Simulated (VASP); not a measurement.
A run of VASP 6.6.1 is set up as follows.

INCAR

```
SYSTEM = Ba5Na4Al2O10
ALGO = Normal
EDIFF = 1E-6
ENCUT = 970
GGA = PE
GGA_COMPAT = .False.
ISIF = 2
ISMEAR = -1
ISYM = 0
LASPH = .True.
LCHARG = .False.
LREAL = Auto
LWAVE = .False.
NBANDS = 92
NELM = 120
PREC = Accurate
SIGMA = 0.05
```

KPOINTS

```
k-points
0
Gamma
  1 1 1
  0 0 0
```

Contents of POSCAR:

```
Ba5Na4Al2O10
1.0
    6.9327090000     -0.0765500000      0.0671430000
   -0.0765500000      7.2143380000     -0.0554530000
    0.0671430000     -0.0554530000      6.7389310000
Ba O Al Na
5 10 2 4
Direct
    0.7309021450      0.9132770476      0.2578895658
    0.4259670473      0.6333730872      0.8962680776
    0.9548317638      0.6651128948      0.8294927246
    0.4423970859      0.0850734556      0.6621853987
    0.9496725659      0.1282396717      0.6815483657
    0.1985484926      0.0921512595      0.3745774994
    0.7026230720      0.4089171520      0.8545390154
    0.1101710056      0.4541491623      0.5706268133
    0.4538124029      0.5548737142      0.2906818731
    0.2561533022      0.7875642147      0.6247075237
    0.7053327322      0.8278392188      0.6620870599
    0.6918673165      0.1959221830      0.4060448795
    0.4041472309      0.9516853498      0.0497053836
    0.0966606414      0.7074861359      0.2223458206
    0.9902318943      0.0310093563      0.0339156792
    0.1803211840      0.9535196703      0.1683516601
    0.2337009033      0.6201260943      0.4277035145
    0.7392225533      0.4467207752      0.1605175045
    0.0268331063      0.3097601046      0.2882805109
    0.4109254681      0.2516174483      0.2129726768
    0.6715570131      0.5070529977      0.5374284523
```

Potentials or basis: VASP PAW PBE potentials, release 64 (Ba_sv, O, Al, Na_sv).

Run with:

```sh
$ cat potpaw_PBE.64/Ba_sv/POTCAR potpaw_PBE.64/O/POTCAR potpaw_PBE.64/Al/POTCAR potpaw_PBE.64/Na_sv/POTCAR > POTCAR
$ mpirun -np 1 vasp_gam > vasp.out
```

(1) What does it give for the largest force?

(2) Estimate the pressure.

Results:

(1) 1.997 eV/Å.

(2) 9.9 GPa.

Caveat: the k points lie up to 0.93 Å⁻¹ apart; the atoms stand as in a frame of molecular dynamics.

Checking the settings:

There is a fault in the input of the VASP run above. LREAL = Auto evaluates the projectors on a real-space grid. That approximation is meant to save time in large cells, and LREAL = .FALSE. avoids its error.

So the calculation was run again with this line in the INCAR, and nothing else changed:

```
LREAL = .FALSE.
```

|  | first run | second run |
| --- | --- | --- |
| pressure (GPa) | 9.91 | 10.04 |
| largest force on an atom (eV/Å) | 1.997 | 2.005 |

Here the values hardly move, which could only be known by checking.

Both runs used VASP 6.6.1, the later one in a build with local bug fixes that don't change this comparison. The second took 183 s on one core of an Intel Xeon Platinum 8375C, on a shared host.
